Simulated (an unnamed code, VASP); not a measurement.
# Te2Pt in two plane-wave programs, part 2 of 2

Wanted: the spread between two codes on one cell, functional and k mesh. The cell is taken from a series of runs on this material, whose earlier steps may have relaxed, scaled, displaced or heated it; both programs get it as it stands.

VASP 6.6.1 and the unnamed code.

So far: The structure; the unnamed code: zone-centre phonons, PBE.

## 3. VASP: zone-centre phonons, PBE

Level of this step: PBE; plane waves and PAW (Pt, Te) (VASP).

The same cell, functional, mesh and smearing now go to VASP, with its own data sets.

Lines of VASP's logs that name or quote its potential files are left out.

File INCAR:

```
SYSTEM = Te2Pt
PREC = Accurate
ENCUT = 500
EDIFF = 1E-08
NELM = 120
ISMEAR = 1
SIGMA = 0.2
LREAL = .FALSE.
ALGO = Normal
GGA = PE
NBANDS = 17
LASPH = .TRUE.
LORBIT = 11
LWAVE = .FALSE.
LCHARG = .FALSE.
ISIF = 2
LDIPOL = .TRUE.
IDIPOL = 3
DIPOL = 0.5 0.5 0.323
LVHAR = .TRUE.
IBRION = 8
GGA_COMPAT = .FALSE.
NELMDL = -8
KPAR = 2
```

File POSCAR:

```
Te2Pt
1.0
    3.8645415981      0.0000000000      0.0000000000
   -1.9322707991      3.3467911980      0.0000000000
    0.0000000000      0.0000000000     31.0000000000
Pt Te
1 2
Direct
    0.3333333333      0.6666666667      0.3225806452
    0.6666666667      0.3333333333      0.3730738880
    0.6666666667      0.3333333333      0.2720874024
```

File KPOINTS:

```
Automatic mesh
0
Gamma
12 12 1
0 0 0
```

The projector-augmented-wave data sets are Pt and Te (PBE family, release 64).

Command:

```bash
$ mpirun -np 2 vasp_std
```

Numbers of over 12 decimals in the logs are rounded to 6 here.

Output:

```text
[banner, memory and clock lines left out]
running    2 mpi-ranks, on    1 nodes
 distrk:  each k-point on    1 cores,    2 groups
 distr:  one band on    1 cores,    1 groups

 POSCAR found type information on POSCAR PtTe
 POSCAR found :  2 types and       3 ions
 LDA part: xc-table for (Slater+PW92), standard interpolation
 POSCAR, INCAR and KPOINTS ok, starting setup
 FFT: planning ... GRIDC
 FFT: planning ... GRID_SOFT
 FFT: planning ... GRID
 WAVECAR not read
 entering main loop
       N       E                     dE             d eps       ncg     rms          rms(c)
DAV:   1     0.158794847186E+03    0.15879E+03   -0.63848E+03   646   0.863E+02
DAV:   2     0.556879291735E+01   -0.15323E+03   -0.14489E+03  1042   0.144E+02
DAV:   3    -0.125633983855E+02   -0.18132E+02   -0.17849E+02   825   0.611E+01
DAV:   4    -0.129200785358E+02   -0.35668E+00   -0.35619E+00   943   0.102E+01
DAV:   5    -0.129248412661E+02   -0.47627E-02   -0.47625E-02  1022   0.117E+00
DAV:   6    -0.129249130651E+02   -0.71799E-04   -0.71799E-04   968   0.104E-01
DAV:   7    -0.129249156249E+02   -0.25598E-05   -0.25597E-05  1053   0.177E-02
DAV:   8    -0.129249156854E+02   -0.60507E-07   -0.60282E-07   968   0.206E-03    0.132E+01
DAV:   9    -0.126997584355E+02    0.22516E+00   -0.14261E+00   658   0.937E+00    0.814E+00
DAV:  10    -0.127405542826E+02   -0.40796E-01   -0.13051E+00   763   0.968E+00    0.275E+00
DAV:  11    -0.125842348835E+02    0.15632E+00   -0.56051E-01   712   0.616E+00    0.398E-01
DAV:  12    -0.125867565443E+02   -0.25217E-02   -0.38970E-02   840   0.115E+00    0.287E-01
DAV:  13    -0.125860845632E+02    0.67198E-03   -0.23477E-03   840   0.379E-01    0.134E-01
DAV:  14    -0.125860744932E+02    0.10070E-04   -0.96477E-05   881   0.644E-02    0.697E-02
[...]
DAV:  24    -0.125862033175E+02   -0.69398E-06   -0.36618E-08   653   0.579E-04    0.927E-04
DAV:  25    -0.125862035779E+02   -0.26042E-06   -0.27811E-09   670   0.371E-04    0.260E-04
DAV:  26    -0.125862038100E+02   -0.23203E-06   -0.40481E-09   607   0.336E-04    0.312E-04
DAV:  27    -0.125862038699E+02   -0.59909E-07    0.78760E-11   673   0.108E-04    0.187E-04
DAV:  28    -0.125862039780E+02   -0.10809E-06   -0.15461E-09   640   0.233E-04    0.177E-04
DAV:  29    -0.125862039992E+02   -0.21224E-07    0.21177E-10   672   0.959E-05    0.104E-04
DAV:  30    -0.125862040200E+02   -0.20816E-07    0.17040E-10   652   0.130E-04    0.275E-05
DAV:  31    -0.125862040292E+02   -0.91572E-08    0.39381E-10   614   0.319E-05
   1 F= -.12586204E+02 E0= -.12585023E+02  d E =-.354200E-02
 Linear response reoptimize wavefunctions to high precision
DAV:   1    -0.125862040364E+02   -0.71961E-08    0.39165E-10   532   0.171E-05
DAV:   2    -0.125862040364E+02   -0.26375E-10    0.42244E-10   608   0.601E-06
 Linear response DOF=           4
 Linear response progress:
  Degree of freedom:   1/  4
       N       E                     dE             d eps       ncg     rms          rms(c)
RMM:   1    -0.259004329513E+00   -0.25900E+00   -0.27532E-01  4582   0.327E+00
RMM:   2    -0.254714820715E+00    0.42895E-02   -0.62692E-03  3864   0.462E-01    0.164E-01
RMM:   3    -0.254849296243E+00   -0.13448E-03   -0.27766E-04  3830   0.106E-01    0.100E-01
RMM:   4    -0.255480293803E+00   -0.63100E-03   -0.43598E-04  3981   0.116E-01    0.182E-02
RMM:   5    -0.255411001286E+00    0.69293E-04   -0.23199E-05  4026   0.308E-02    0.793E-03
RMM:   6    -0.255394672291E+00    0.16329E-04   -0.35678E-06  4105   0.107E-02    0.169E-03
RMM:   7    -0.255382969951E+00    0.11702E-04   -0.12609E-06  4273   0.476E-03    0.102E-03
RMM:   8    -0.255373093650E+00    0.98763E-05   -0.17756E-06  4162   0.153E-03    0.209E-04
RMM:   9    -0.255371664148E+00    0.14295E-05   -0.21719E-06  4476   0.414E-04    0.123E-04
RMM:  10    -0.255371260843E+00    0.40331E-06   -0.10579E-07  4315   0.194E-04    0.287E-05
RMM:  11    -0.255371607870E+00   -0.34703E-06   -0.28967E-08  4616   0.524E-05    0.129E-05
RMM:  12    -0.255371812343E+00   -0.20447E-06    0.43869E-08  4454   0.240E-05    0.465E-06
RMM:  13    -0.255371836852E+00   -0.24509E-07   -0.62354E-09  4562   0.145E-05    0.162E-06
RMM:  14    -0.255371827036E+00    0.98163E-08   -0.19315E-08  4349   0.583E-06    0.580E-07
 first order change of Fermi-energy   0.17147E-03
 force on displaced ion       1 direction 1 :  -5.792  -0.005   0.000
 Linear response progress:
  Degree of freedom:   2/  4
       N       E                     dE             d eps       ncg     rms          rms(c)
RMM:   1    -0.315473292297E+00   -0.31547E+00   -0.33310E-01  1533   0.347E+00
RMM:   2    -0.298617705856E+00    0.16856E-01   -0.14685E-02  1114   0.685E-01    0.570E-01
RMM:   3    -0.305506275621E+00   -0.68886E-02   -0.89481E-02  1204   0.971E-01    0.763E-01
RMM:   4    -0.274903900368E+00    0.30602E-01   -0.19202E-02  1097   0.488E-01    0.124E-01
RMM:   5    -0.274886933972E+00    0.16966E-04   -0.11500E-03  1127   0.134E-01    0.489E-02
RMM:   6    -0.274957438620E+00   -0.70505E-04   -0.33105E-05  1143   0.279E-02    0.349E-02
RMM:   7    -0.275146790285E+00   -0.18935E-03   -0.36070E-05  1144   0.277E-02    0.559E-03
RMM:   8    -0.275162676833E+00   -0.15887E-04   -0.12069E-06  1144   0.518E-03    0.411E-03
RMM:   9    -0.275196859967E+00   -0.34183E-04   -0.48755E-06  1135   0.902E-03    0.167E-03
RMM:  10    -0.275206904814E+00   -0.10045E-04   -0.32497E-07  1157   0.226E-03    0.121E-03
RMM:  11    -0.275229739044E+00   -0.22834E-04   -0.15074E-06  1123   0.315E-03    0.592E-04
RMM:  12    -0.275237500088E+00   -0.77610E-05   -0.11999E-06  1168   0.123E-03    0.420E-04
RMM:  13    -0.275244234075E+00   -0.67340E-05   -0.26337E-06  1169   0.106E-03    0.223E-04
RMM:  14    -0.275246113775E+00   -0.18797E-05    0.58654E-07  1201   0.529E-04    0.145E-04
RMM:  15    -0.275245071822E+00    0.10420E-05   -0.52327E-07  1212   0.456E-04    0.124E-04
RMM:  16    -0.275243771665E+00    0.13002E-05    0.34377E-07  1251   0.466E-04    0.760E-05
RMM:  17    -0.275243344199E+00    0.42747E-06   -0.11910E-07  1229   0.160E-04    0.480E-05
RMM:  18    -0.275242677630E+00    0.66657E-06    0.93564E-08  1233   0.164E-04    0.164E-05
RMM:  19    -0.275242018331E+00    0.65930E-06    0.70838E-09  1197   0.561E-05    0.107E-05
RMM:  20    -0.275241880552E+00    0.13778E-06    0.10026E-08  1197   0.385E-05    0.493E-06
RMM:  21    -0.275241889134E+00   -0.85817E-08   -0.10660E-08  1144   0.153E-05    0.159E-06
 first order change of Fermi-energy  -0.37496E-01
 force on displaced ion       1 direction 3 :  -0.000   0.000  -3.690
 Linear response progress:
  Degree of freedom:   3/  4
       N       E                     dE             d eps       ncg     rms          rms(c)
RMM:   1    -0.407636921330E-01   -0.40764E-01    0.29430E-02  6192   0.103E+00
RMM:   2    -0.402518416383E-01    0.51185E-03   -0.18668E-03  4119   0.219E-01    0.749E-02
RMM:   3    -0.401662714970E-01    0.85570E-04   -0.13560E-04  4110   0.592E-02    0.476E-02
RMM:   4    -0.400925910238E-01    0.73680E-04   -0.39274E-05  4282   0.274E-02    0.155E-02
RMM:   5    -0.400733359532E-01    0.19255E-04   -0.57453E-06  4429   0.873E-03    0.455E-03
RMM:   6    -0.400716727646E-01    0.16632E-05    0.15753E-07  4463   0.359E-03    0.270E-03
RMM:   7    -0.400711852501E-01    0.48751E-06    0.51031E-07  4453   0.169E-03    0.115E-03
RMM:   8    -0.400708139374E-01    0.37131E-06    0.37151E-07  4533   0.553E-04    0.222E-04
RMM:   9    -0.400707640385E-01    0.49899E-07   -0.36753E-08  4535   0.325E-04    0.865E-05
RMM:  10    -0.400707027563E-01    0.61282E-07    0.17795E-08  4515   0.103E-04    0.230E-05
RMM:  11    -0.400707051021E-01   -0.23458E-08   -0.11327E-08  4611   0.344E-05    0.138E-05
 first order change of Fermi-energy  -0.73541E-05
 force on displaced ion       2 direction 1 :  -3.332  -0.001  -0.004
 Linear response progress:
  Degree of freedom:   4/  4
       N       E                     dE             d eps       ncg     rms          rms(c)
RMM:   1    -0.766729964433E-01   -0.76673E-01    0.10550E-01  1823   0.123E+00
RMM:   2    -0.755597471488E-01    0.11132E-02   -0.35350E-03  1124   0.354E-01    0.308E-01
RMM:   3    -0.775080181326E-01   -0.19483E-02   -0.23524E-02  1220   0.507E-01    0.402E-01
RMM:   4    -0.695616943977E-01    0.79463E-02   -0.47218E-03  1131   0.249E-01    0.122E-01
RMM:   5    -0.694562863081E-01    0.10541E-03   -0.38260E-04  1125   0.824E-02    0.255E-02
RMM:   6    -0.695143725965E-01   -0.58086E-04   -0.11667E-05  1141   0.187E-02    0.176E-02
RMM:   7    -0.696144724013E-01   -0.10010E-03   -0.57018E-06  1148   0.123E-02    0.559E-03
RMM:   8    -0.696566092518E-01   -0.42137E-04   -0.19136E-06  1150   0.703E-03    0.293E-03
RMM:   9    -0.696653608902E-01   -0.87516E-05   -0.33083E-07  1154   0.246E-03    0.205E-03
RMM:  10    -0.697224575944E-01   -0.57097E-04   -0.25119E-06  1158   0.453E-03    0.114E-03
RMM:  11    -0.697227413987E-01   -0.28380E-06    0.28448E-08  1166   0.761E-04    0.941E-04
RMM:  12    -0.697481165280E-01   -0.25375E-04   -0.46951E-07  1163   0.171E-03    0.374E-04
RMM:  13    -0.697577196267E-01   -0.96031E-05    0.60390E-08  1199   0.760E-04    0.408E-04
RMM:  14    -0.697616760317E-01   -0.39564E-05   -0.88744E-07  1264   0.105E-03    0.482E-04
[...]
RMM:  20    -0.697597484726E-01    0.29940E-06   -0.33668E-08  1233   0.458E-05    0.421E-06
RMM:  21    -0.697596693901E-01    0.79083E-07   -0.17850E-08  1143   0.190E-05    0.489E-06
RMM:  22    -0.697596886930E-01   -0.19303E-07   -0.27748E-08  1130   0.125E-05    0.181E-06
RMM:  23    -0.697597213667E-01   -0.32674E-07   -0.99841E-09  1036   0.801E-06    0.867E-07
RMM:  24    -0.697597785498E-01   -0.57183E-07   -0.56359E-09  1031   0.796E-06    0.811E-07
RMM:  25    -0.697598145567E-01   -0.36007E-07   -0.46535E-09   972   0.690E-06    0.132E-06
RMM:  26    -0.697598297098E-01   -0.15153E-07   -0.17793E-09   880   0.652E-06    0.346E-07
RMM:  27    -0.697598345166E-01   -0.48068E-08    0.50530E-10   872   0.649E-06    0.219E-07
 first order change of Fermi-energy  -0.10357E+01
 force on displaced ion       2 direction 3 :  -0.000  -0.000  -7.325
 Linear response finished
```

OUTCAR, selected parts (step 3):

```text
ion  position               nearest neighbor table
   1  0.333  0.667  0.323-   2 2.73   3 2.73   2 2.73   3 2.73   2 2.73   3 2.73
   2  0.667  0.333  0.373-   1 2.73   1 2.73   1 2.73   3 3.13
   3  0.667  0.333  0.272-   1 2.73   1 2.73   1 2.73   2 3.13

  LATTYP: Found a hexagonal cell.
 ALAT       =     3.8645415981
 C/A-ratio  =     8.0216499714

 Subroutine GETGRP returns: Found 12 space group operations
 (whereof  6 operations were pure point group operations)

The static configuration has the point symmetry C_3v.
 The point group associated with its full space group is D_3h.

 Found     19 irreducible k-points:

   k-points           NKPTS =     19   k-points in BZ     NKDIM =     19   number of bands    NBANDS=     17

   dimension x,y,z NGX =    28 NGY =   28 NGZ =  240
   dimension x,y,z NGXF=    56 NGYF=   56 NGZF=  480

   ENCUT  =  500.0 eV  36.75 Ry    6.06 a.u.   7.05  7.05 56.52*2*pi/ulx,y,z

   NELECT =      22.0000    total number of electrons

 k-points in reciprocal lattice and weights: Automatic mesh
   0.00000000  0.00000000  0.00000000       0.007
   0.08333333 -0.00000000  0.00000000       0.042
   0.16666667 -0.00000000  0.00000000       0.042
   0.25000000 -0.00000000  0.00000000       0.042
   0.33333333  0.00000000  0.00000000       0.042
   0.41666667  0.00000000  0.00000000       0.042
   0.50000000 -0.00000000  0.00000000       0.021
   0.08333333  0.08333333  0.00000000       0.042
   0.16666667  0.08333333  0.00000000       0.083
[...]
0.33333333  0.25000000  0.00000000       0.083
   0.33333333  0.33333333  0.00000000       0.014

 dipolmoment           0.000000      0.000000     -0.000000 electrons x Angstroem

 average (electrostatic) potential at core
       1 -76.2523       2 -97.1306       3 -97.1306

  Total        0.4353778      0.4353778     -0.0769252     -0.0000000      0.0000000     -0.0000000
  in kB        1.7397569      1.7397569     -0.3073908     -0.0000000      0.0000000     -0.0000000
  external PRESSURE =       1.0573743 kB  Pullay stress =       0.0000000 kB

  energy-cutoff  :      500.00
  volume of cell :      400.95
      direct lattice vectors                 reciprocal lattice vectors
     3.864541598  0.000000000  0.000000000     0.258762902  0.149396831  0.000000000
    -1.932270799  3.346791198  0.000000000     0.000000000  0.298793663  0.000000000
     0.000000000  0.000000000 31.000000000     0.000000000  0.000000000  0.032258065

 POSITION                                       TOTAL-FORCE (eV/Angst)
 -----------------------------------------------------------------------------------
     -0.00000      2.23119     10.00000         0.000000     -0.000000      0.000000
      1.93227      1.11560     11.56529        -0.000000      0.000000     -0.020066
      1.93227      1.11560      8.43471        -0.000000      0.000000      0.020066
 -----------------------------------------------------------------------------------
    total drift:                                0.000000     -0.000000      0.000007

 Eigenvectors and eigenvalues of the dynamical matrix
 ----------------------------------------------------

   1 f  =    4.651309 THz    29.225036 2PiTHz  155.150964 cm-1    19.236259 meV
             X         Y         Z           dx          dy          dz
     -0.000000  2.231194 10.000000     0.000000    0.000000   -0.000000
      1.932271  1.115597 11.565291    -0.000000   -0.000000   -0.707107
      1.932271  1.115597  8.434709    -0.000000   -0.000000    0.707107

   2 f  =    3.578840 THz    22.486513 2PiTHz  119.377242 cm-1    14.800885 meV
             X         Y         Z           dx          dy          dz
     -0.000000  2.231194 10.000000     0.245882   -0.711371   -0.000000
      1.932271  1.115597 11.565291    -0.152090    0.440018    0.000000
      1.932271  1.115597  8.434709    -0.152090    0.440018    0.000000

   3 f  =    3.578840 THz    22.486513 2PiTHz  119.377242 cm-1    14.800885 meV
             X         Y         Z           dx          dy          dz
     -0.000000  2.231194 10.000000     0.711371    0.245882    0.000000
      1.932271  1.115597 11.565291    -0.440018   -0.152090   -0.000000
      1.932271  1.115597  8.434709    -0.440018   -0.152090   -0.000000

   4 f  =    3.360022 THz    21.111643 2PiTHz  112.078280 cm-1    13.895929 meV
             X         Y         Z           dx          dy          dz
     -0.000000  2.231194 10.000000    -0.000000   -0.000000    0.649541
      1.932271  1.115597 11.565291     0.000000    0.000000   -0.537632
      1.932271  1.115597  8.434709    -0.000000    0.000000   -0.537632

   5 f  =    2.685532 THz    16.873696 2PiTHz   89.579710 cm-1    11.106464 meV
             X         Y         Z           dx          dy          dz
     -0.000000  2.231194 10.000000     0.000000   -0.000000    0.000000
      1.932271  1.115597 11.565291     0.230997   -0.668312    0.000000
      1.932271  1.115597  8.434709    -0.230997    0.668312   -0.000000

   6 f  =    2.685532 THz    16.873696 2PiTHz   89.579710 cm-1    11.106464 meV
             X         Y         Z           dx          dy          dz
     -0.000000  2.231194 10.000000     0.000000   -0.000000   -0.000000
      1.932271  1.115597 11.565291     0.668312    0.230997    0.000000
      1.932271  1.115597  8.434709    -0.668312   -0.230997    0.000000

   7 f/i=    0.000911 THz     0.005726 2PiTHz    0.030400 cm-1     0.003769 meV
             X         Y         Z           dx          dy          dz
     -0.000000  2.231194 10.000000    -0.526788   -0.394953   -0.000000
      1.932271  1.115597 11.565291    -0.425826   -0.319258   -0.000000
      1.932271  1.115597  8.434709    -0.425826   -0.319258   -0.000000

   8 f/i=    0.000911 THz     0.005726 2PiTHz    0.030400 cm-1     0.003769 meV
             X         Y         Z           dx          dy          dz
     -0.000000  2.231194 10.000000     0.394953   -0.526788   -0.000000
      1.932271  1.115597 11.565291     0.319258   -0.425826   -0.000000
      1.932271  1.115597  8.434709     0.319258   -0.425826   -0.000000

   9 f/i=    0.491936 THz     3.090926 2PiTHz   16.409224 cm-1     2.034484 meV
             X         Y         Z           dx          dy          dz
     -0.000000  2.231194 10.000000     0.000000   -0.000000    0.760326
      1.932271  1.115597 11.565291     0.000000   -0.000000    0.459295
      1.932271  1.115597  8.434709     0.000000   -0.000000    0.459295

 ELASTIC MODULI CONTR FROM IONIC RELAXATION (kBar)
 Direction    XX          YY          ZZ          XY          YZ          ZX
 --------------------------------------------------------------------------------
 XX        -116.5290    -53.0248   -136.5382      0.0000      0.0000     -0.0000
 YY         -53.0248   -116.5290   -136.5382      0.0000     -0.0000      0.0000
 ZZ        -136.5382   -136.5382   -219.9030      0.0000     -0.0000     -0.0000
 XY           0.0000      0.0000      0.0000    -31.7521      0.0000     -0.0000
 YZ           0.0000      0.0000     -0.0000      0.0000    -68.7067      0.0000
 ZX          -0.0000      0.0000     -0.0000     -0.0000      0.0000    -66.0863
 --------------------------------------------------------------------------------

 vacuum level on the upper side and lower side of the slab         2.351         2.351
```

Energies printed during the response cycles are not total energies of the cell.

## 4. Differences

Known differences besides the potentials themselves: the unnamed code cuts the interaction across the vacuum, VASP repeats the sheet with a dipole correction (LDIPOL); the data sets hold 50 valence electrons in the unnamed code (on its PAW soft_1 files) and 22 in VASP; the cutoff is 420 eV in the unnamed code and 500 eV in VASP. Total energies have different zeros and are not compared.

Compared:

```
                              quantity  unnamed  VASP  difference
frequency 1 of the sorted lists (cm⁻¹)     0.0  -16.4       +16.4
```

That frequency is where the two lists differ most. Here are all the zone-centre modes by rising frequency (cm⁻¹; imaginary ones negative). Three are rigid translations and should lie at zero:

```
program                                                    modes
 unnamed   0.0, 0.0, 0.0, 89.8, 89.8, 112.2, 119.3, 119.3, 154.9
   VASP  -16.4, 0.0, 0.0, 89.6, 89.6, 112.1, 119.4, 119.4, 155.2
```

Not compared: the zone-centre modes one by one (VASP has an acoustic mode far from zero). Where the cell holds vacuum, a pressure given here is an average over it and none of the material.

## 5. Results

```
difference in frequency 1 of the sorted lists (zone-centre phonons, PBE) : 16 cm⁻¹
```

What this shows: The difference in frequency 1 of the sorted lists is 16 cm⁻¹ (zone-centre phonons, PBE). The data sets hold unlike numbers of valence electrons (50 in the unnamed code and 22 in VASP), so part of the differences may come from the potentials. What causes the difference of the zone-centre phonons, PBE pair stays open here. How closely two codes agree says nothing of how well the functional describes the real material.

## A fault in the set-up: the dipole correction in a response run

The input of VASP's phonon run in step 3 combines linear response (IBRION = 8) with the dipole correction (LDIPOL). VASP doesn't warn of that, but in this version the combination can spoil the modes that move atoms along the normal. The modes show it: a free slab can be moved in any direction at no cost, so three of them must be zero, yet only two lie within 10 cm⁻¹ of zero.

The rerun leaves the dipole correction out. Changes to INCAR:

```diff
-LDIPOL = .TRUE.
-IDIPOL = 3
-DIPOL = 0.5 0.5 0.323
-LVHAR = .TRUE.
-KPAR = 2
+KPAR = 8
```

KPAR shares the k points among the ranks. The runs side by side:

| run | LDIPOL |
| --- | --- |
| first run | on |
| rerun | off |
| finite displacements | on |

The modes in cm⁻¹, with imaginary ones negative and each column sorted, so that a row need not be the same vibration throughout:

| no. | first run | rerun | finite displacements | unnamed code, unchanged |
| --- | --- | --- | --- | --- |
| 1 | -16.4 | 0.0 | 0.0 | 0.0 |
| 2 | 0.0 | 0.0 | 0.0 | 0.0 |
| 3 | 0.0 | 0.0 | 0.0 | 0.0 |
| 4 | 89.6 | 89.6 | 89.6 | 89.8 |
| 5 | 89.6 | 89.6 | 89.6 | 89.8 |
| 6 | 112.1 | 111.5 | 111.6 | 112.2 |
| 7 | 119.4 | 119.4 | 119.5 | 119.3 |
| 8 | 119.4 | 119.4 | 119.5 | 119.3 |
| 9 | 155.2 | 155.2 | 155.2 | 154.9 |

Finite displacements (IBRION = 6) are an independent check, and do work with the dipole correction. Row by row, the rerun and that check differ by at most 0.2 cm⁻¹. The first run was on 2 MPI ranks of Intel Xeon Platinum 8375C at 2.90GHz (Ice Lake), shared host. The new runs used another build of VASP 6.6.1, on 8 MPI ranks of AMD EPYC (Zen 4) in a virtual machine, shared host.

Row by row, the first run and the rerun differ most at no. 1 (-16.4 against 0.0 cm⁻¹). Row by row, the rerun and the unnamed code differ by at most 0.7 cm⁻¹. The new values replace the first ones. The other numbers above are still those of the first settings.

[Lines on the potential files, build, host, timing and source positions are cut from VASP's logs without a mark.]

[Logs are printed without paths, hosts, clocks, repeated set-up lines and the standing remarks that a program may print on its own settings, such as how far it seeks lower states.]

[Hosts, paths, dates, database ids (printed as entryN), source tags and the programs' standing remarks are cut or masked in the printed files.]

[VASP runs that did not converge can be left out without a line of their own.]
